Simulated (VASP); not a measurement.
# GaAs (Pm-3m) in VASP: vibrations by perturbation theory with PBEsol

Aim: the vibrations by perturbation theory of GaAs with PBEsol.

All numbers are computed with VASP 6.6.1; they aren't measurements. Logs are shortened: lines on timing, memory, paths and dates and some standing lists are left out, and cuts for length are marked.

**1. The cell of the first run**

The structure is cubic, space group Pm-3m (No. 221). The conventional cell has a = 3.340 Å, b = 3.340 Å, c = 3.340 Å, α = 90.00°, β = 90.00°, γ = 90.00°. Within 3.8 Å of Ga (site symmetry m-3m) lie 8 As at 2.89 Å and 6 Ga at 3.34 Å. As (site symmetry m-3m) has 8 Ga at 2.89 Å and 6 As at 3.34 Å within 3.8 Å.

**2. Vibrations by perturbation theory, PBEsol**

Input file INCAR:

```
PREC     = Accurate       # precision mode
ENCUT    = 520            # plane-wave cutoff, eV
EDIFF    = 1E-8           # SCF threshold, eV
ISMEAR   = -1             # smearing method
SIGMA    = 0.15           # smearing width, eV
LREAL    = False          # projectors in reciprocal space
LASPH    = True           # aspherical terms in the spheres
NELM     = 60             # most SCF steps
ALGO     = Fast           # electronic algorithm
ISIF     = 2              # what is computed and relaxed
LWAVE    = False          # write WAVECAR
LCHARG   = False          # write CHGCAR
GGA      = PS             # functional
IBRION   = 8              # ionic algorithm
NSW      = 1              # ionic steps
```

Input file KPOINTS:

```
regular mesh
0
Gamma
  12 12 12
```

Input file POSCAR:

```
GaAs
1.0
    3.3404000000      0.0000000000      0.0000000000
    0.0000000000      3.3404000000      0.0000000000
    0.0000000000      0.0000000000      3.3404000000
Ga As
1 1
Direct
    0.0000000000      0.0000000000      0.0000000000
    0.5000000000      0.5000000000      0.5000000000
```

Potentials or basis: VASP PAW PBE potentials, release 64 (Ga_d, As).

Run with:

```console
cat potpaw_PBE.64/Ga_d/POTCAR potpaw_PBE.64/As/POTCAR > POTCAR
mpirun -np 1 vasp_std > vasp.out
```

OUTCAR:

```text
PREC = Accurate
   ENCUT = 520
   EDIFF = 1E-8
   ISMEAR = -1
   LREAL = False
   LASPH = True
   NELM = 60
   ISIF = 2
   GGA = PS
   IBRION = 8
   NSW = 1

 ion  position               nearest neighbor table
   1  0.000  0.000  0.000-   2 2.89   2 2.89   2 2.89   2 2.89   2 2.89   2 2.89   2 2.89   2 2.89

   2  0.500  0.500  0.500-   1 2.89   1 2.89   1 2.89   1 2.89   1 2.89   1 2.89   1 2.89   1 2.89

  LATTYP: Found a simple cubic cell.
 ALAT       =     3.3404000000

  Lattice vectors:

 A1 = (   3.3404000000,   0.0000000000,   0.0000000000)
 A2 = (   0.0000000000,   3.3404000000,   0.0000000000)
 A3 = (   0.0000000000,   0.0000000000,   3.3404000000)

Analysis of symmetry for initial positions (statically):
=====================================================================
 Subroutine PRICEL returns:
 Original cell was already a primitive cell.

 Routine SETGRP: Setting up the symmetry group for a
 simple cubic supercell.

 Subroutine GETGRP returns: Found 48 space group operations
 (whereof 48 operations were pure point group operations)
 out of a pool of 48 trial point group operations.

The static configuration has the point symmetry O_h .

Analysis of symmetry for dynamics (positions and initial velocities):
=====================================================================
 Subroutine PRICEL returns:
 Original cell was already a primitive cell.

 Routine SETGRP: Setting up the symmetry group for a
 simple cubic supercell.

 Subroutine GETGRP returns: Found 48 space group operations
 (whereof 48 operations were pure point group operations)
 out of a pool of 48 trial point group operations.

The dynamic configuration has the point symmetry O_h .

 Subroutine INISYM returns: Found 48 space group operations
 (whereof 48 operations are pure point group operations),
 and found     1 'primitive' translations

----------------------------------------------------------------------------------------

                                     Primitive cell

  volume of cell :      37.2731

  direct lattice vectors                    reciprocal lattice vectors
     3.340400000  0.000000000  0.000000000     0.299365345  0.000000000  0.000000000
     0.000000000  3.340400000  0.000000000     0.000000000  0.299365345  0.000000000
     0.000000000  0.000000000  3.340400000     0.000000000  0.000000000  0.299365345

  length of vectors
     3.340400000  3.340400000  3.340400000     0.299365345  0.299365345  0.299365345

  position of ions in fractional coordinates (direct lattice)
     0.000000000  0.000000000  0.000000000
     0.500000000  0.500000000  0.500000000

  ion indices of the primitive-cell ions
   primitive index   ion index
                 1           1
                 2           2

----------------------------------------------------------------------------------------

 KPOINTS: regular mesh

Automatic generation of k-mesh.
 Grid dimensions read from file:
 generate k-points for:   12   12   12

 Generating k-lattice:

  Cartesian coordinates                     Fractional coordinates (reciprocal lattice)
     0.024947112  0.000000000  0.000000000     0.083333333  0.000000000  0.000000000
     0.000000000  0.024947112  0.000000000     0.000000000  0.083333333  0.000000000
     0.000000000  0.000000000  0.024947112     0.000000000  0.000000000  0.083333333

  Length of vectors
     0.024947112  0.024947112  0.024947112

  Shift w.r.t. Gamma in fractional coordinates (k-lattice)
     0.000000000  0.000000000  0.000000000

 Subroutine IBZKPT returns following result:
 ===========================================

 Found     84 irreducible k-points:

 Following reciprocal coordinates:
            Coordinates               Weight
  0.000000  0.000000  0.000000      1.000000
  0.083333  0.000000  0.000000      6.000000
  0.166667  0.000000  0.000000      6.000000
  0.250000  0.000000  0.000000      6.000000
  0.333333  0.000000  0.000000      6.000000
  0.416667  0.000000  0.000000      6.000000
[... 16 lines left out ...]
  0.333333  0.333333  0.000000     12.000000
  0.416667  0.333333  0.000000     24.000000
 [... further k-points ...]
   k-points           NKPTS =     84   k-points in BZ     NKDIM =     84   number of bands    NBANDS=     13
   number of dos      NEDOS =    301   number of ions     NIONS =      2
   total plane-waves  NPLWV =  21952
   dimension x,y,z NGX =    28 NGY =   28 NGZ =   28
   dimension x,y,z NGXF=    56 NGYF=   56 NGZF=   56
   ions per type =               1   1
   NGX,Y,Z   is equivalent  to a cutoff of  13.94, 13.94, 13.94 a.u.
   NGXF,Y,Z  is equivalent  to a cutoff of  27.87, 27.87, 27.87 a.u.
 SYSTEM =  unknown system
   PREC   = accura    normal or accurate (medium, high low for compatibility)
[... 26 lines left out ...]
   IMIX   =      4    mixing-type and parameters
     AMIX     =   0.40;   BMIX     =  1.00
     AMIX_MAG =   1.60;   BMIX_MAG =  1.00
  volume/ion in A,a.u.               =      18.64       125.77
  Fermi-wavevector in a.u.,A,eV,Ry     =   1.284401  2.427165 22.445328  1.649685
  Thomas-Fermi vector in A             =   2.416597
   LORBIT       =      0    0 simple, 1 ext, 2 COOP (PROOUT), +10 PAW based schemes
   GGA     = PS    functional components
   LHFCALC =     F    Hartree Fock is set to
   AEXX    =    0.0000 exact exchange contribution
   IVDW    =     0    specifies the selected vdW correction
   LEPSILON=     F    determine dielectric tensor
   LRPA    =     F    only Hartree local field effects (RPA)
 non-spin polarized calculation
 RMM-DIIS sequential band-by-band and
  energy-cutoff  :      520.00
  volume of cell :       37.27
 maximum number of plane-waves:      1024
 NGX is ok and might be reduce to    28

--------------------------------------- Ionic step        1  -------------------------------------------

 number of electron      18.0000014 magnetization

 Free energy of the ion-electron system (eV)
  ---------------------------------------------------
  ext. energy  EPLUGINS =         0.00000000
  ---------------------------------------------------
  free energy    TOTEN  =        -8.16954888 eV

  energy without entropy =       -8.09693856  energy(sigma->0) =       -8.13324372

 E-fermi :   5.9049     XC(G=0): -11.0830

 val. band max:        5.8741010783   @ k =   0.3333   0.1667   0.0833
 cond. band min:       5.9119402304   @ k =   0.3333   0.0833   0.0833
 fundamental gap:      0.0378391521
 Fermi energy:         5.9049154864

 k-point     1 :       0.0000    0.0000    0.0000
  band No.  band energies     occupation
      1      -8.8410      2.00000
      2      -8.8410      2.00000
      3      -8.7381      2.00000
      4      -8.7381      2.00000
      5      -8.7381      2.00000
      6      -7.6954      2.00000
      7       3.7768      2.00000
      8       5.2390      1.97667
      9       5.2390      1.97667
     10       5.2390      1.97667
     11      10.6494      0.00000
     12      10.6495      0.00000
     13      15.7517      0.00000
[... 354 lines left out ...]
  band No.  band energies     occupation
      1      -8.8832      2.00000
      2      -8.7981      2.00000
      3      -8.7704      2.00000
      4      -8.7615      2.00000
      5      -8.7132      2.00000
      6      -4.7634      2.00000
      7      -0.6953      2.00000
      8       1.5158      2.00000
      9       4.0873      1.99999
     10       7.7898      0.00001
     11      11.2449      0.00000
     12      12.1479      0.00000
     13      13.0350      0.00000

 [... further k-points ...]

------------------------ aborting loop because EDIFF is reached ----------------------------------------

  FORCE on cell =-STRESS in cart. coord.  units (eV):
  Direction    XX          YY          ZZ          XY          YZ          ZX
  --------------------------------------------------------------------------------------
  -------------------------------------------------------------------------------------
  Total       -0.3991389     -0.3991389     -0.3991389      0.0000000     -0.0000000      0.0000000
  in kB      -17.1569174    -17.1569174    -17.1569174      0.0000000     -0.0000000      0.0000000
  external PRESSURE =     -17.1569174 kB  Pullay stress =       0.0000000 kB

 VOLUME and BASIS-vectors are now :
 -----------------------------------------------------------------------------
  energy-cutoff  :      520.00
  volume of cell :       37.27
      direct lattice vectors                 reciprocal lattice vectors
     3.340400000  0.000000000  0.000000000     0.299365345  0.000000000  0.000000000
     0.000000000  3.340400000  0.000000000     0.000000000  0.299365345  0.000000000
     0.000000000  0.000000000  3.340400000     0.000000000  0.000000000  0.299365345

 POSITION                                       TOTAL-FORCE (eV/Angst)
 -----------------------------------------------------------------------------------
      0.00000      0.00000      0.00000         0.000000      0.000000      0.000000
      1.67020      1.67020      1.67020         0.000000      0.000000      0.000000
 -----------------------------------------------------------------------------------
    total drift:                                0.000000      0.000000     -0.000000

  FREE ENERGIE OF THE ION-ELECTRON SYSTEM (eV)
  ---------------------------------------------------
  free  energy   TOTEN  =        -8.1695488834 eV

  energy  without entropy=       -8.0969385607  energy(sigma->0) =       -8.13324372

[... ionic steps 2 to 3 ...]

--------------------------------------- Ionic step        4  -------------------------------------------

------------------------ aborting loop because EDIFF is reached ----------------------------------------

[... ionic steps 5 to 6 ...]

--------------------------------------- Ionic step        7  -------------------------------------------

 Free energy of the ion-electron system (eV)
  ---------------------------------------------------
  ---------------------------------------------------
  free energy    TOTEN  =        -0.03874698 eV

  energy without entropy =       -0.03874697

------------------------ aborting loop because EDIFF is reached ----------------------------------------

 INTERNAL STRAIN TENSOR  FOR ION    2  DIRECTION 1   (eV/Angst):
 -----------------------------------------------------------------------------
    -0.04897  0.00000 -0.00000
     0.00000  0.02643 -0.00000
    -0.00000 -0.00000  0.02643

 INTERNAL STRAIN TENSOR FOR ION    2 for displacements in x,y,z  (eV/Angst):
          X           Y           Z          XY          YZ          ZX
  --------------------------------------------------------------------------------
  x     0.00000     0.00000     0.00000     0.00000     0.00000     0.00000
  y     0.00000     0.00000     0.00000     0.00000     0.00000     0.00000
  z     0.00000     0.00000     0.00000     0.00000     0.00000     0.00000

 SECOND DERIVATIVES (NOT SYMMETRIZED)
 ------------------------------------
               1X          1Y          1Z          2X          2Y          2Z
  1X    -0.941544   -0.000000    0.000000    0.941544    0.000000   -0.000000
  1Y    -0.000000   -0.941544    0.000000    0.000000    0.941544   -0.000000
  1Z    -0.000000   -0.000000   -0.941544    0.000000    0.000000    0.941544
  2X     0.922203    0.000000   -0.000000   -0.922203   -0.000000    0.000000
  2Y     0.000000    0.922203    0.000000   -0.000000   -0.922203   -0.000000
  2Z    -0.000000   -0.000000    0.922203    0.000000    0.000000   -0.922203

 Eigenvectors and eigenvalues of the dynamical matrix
 ----------------------------------------------------

   1 f  =    2.511741 THz    15.781737 2PiTHz   83.782674 cm-1    10.387723 meV
             X         Y         Z           dx          dy          dz
      0.000000  0.000000  0.000000    -0.000000   -0.000000    0.723291
      1.670200  1.670200  1.670200     0.000000    0.000000   -0.690543
[... 21 lines left out ...]
   6 f/i=    0.013019 THz     0.081801 2PiTHz    0.434271 cm-1     0.053843 meV
             X         Y         Z           dx          dy          dz
      0.000000  0.000000  0.000000    -0.000000    0.690543    0.000000
      1.670200  1.670200  1.670200    -0.000000    0.723291    0.000000

--------------------------------------------------------------------------------------------------------

 ELASTIC MODULI CONTR FROM IONIC RELAXATION (kBar)
 Direction    XX          YY          ZZ          XY          YZ          ZX
 --------------------------------------------------------------------------------
 XX           0.0000      0.0000      0.0000      0.0000      0.0000      0.0000
 YY           0.0000      0.0000      0.0000      0.0000      0.0000      0.0000
 ZZ           0.0000      0.0000      0.0000      0.0000      0.0000      0.0000
 XY           0.0000      0.0000      0.0000      0.0000      0.0000      0.0000
 YZ           0.0000      0.0000      0.0000      0.0000      0.0000      0.0000
 ZX           0.0000      0.0000      0.0000      0.0000      0.0000      0.0000
 --------------------------------------------------------------------------------
```

It took 9.3 min on 1 thread of Oxide Virtual Turin-like, shared host; peak memory 0.33 GiB.

What came out:

```
Highest phonon frequency at Γ, LO-TO splitting left out : 84 cm⁻¹
```

Phonon frequencies in cm⁻¹ (negative: imaginary):
| q point | frequencies |
| --- | --- |
| (0.000, 0.000, 0.000) | 0 0 0 84 84 84 |

Caveat: the cell stands under pressure or tension, which shifts response properties; the PAW data sets were made with another functional, which shifts forces and pressure a little.

Follow-up:

The output of the VASP run above holds a warning:

```
Your highest band is occupied at some k-points! Unless you are
performing a calculation for an insulator or semiconductor, without
unoccupied bands, you have included TOO FEW BANDS!! Please increase
the parameter NBANDS in file INCAR to ensure that the highest band
is unoccupied at all k-points. It is always recommended to include
a few unoccupied bands to accelerate the convergence of
molecular-dynamics runs (even for insulators or semiconductors),
since the presence of unoccupied bands improves wavefunction
prediction and helps to suppress 'band-crossings'.
```

With 13 bands the highest one wasn't always empty. A run without an empty band can't tell whether further states should be occupied, and if they should, its results are off.

So the calculation was run again with this line in the INCAR, and nothing else changed:

```
NBANDS = 19
```

The warning no longer appears.

|  | first run | second run |
| --- | --- | --- |
| lowest mode of the calculated cell (cm⁻¹) | 0 | 0 |
| highest mode of the calculated cell (cm⁻¹) | 84 | 84 |

Here the values hardly move, which could only be known by checking.

Both runs used VASP 6.6.1, the later one in a build with local bug fixes. The second took 251 s on one core of an Intel Xeon 6975P-C, on a shared host.
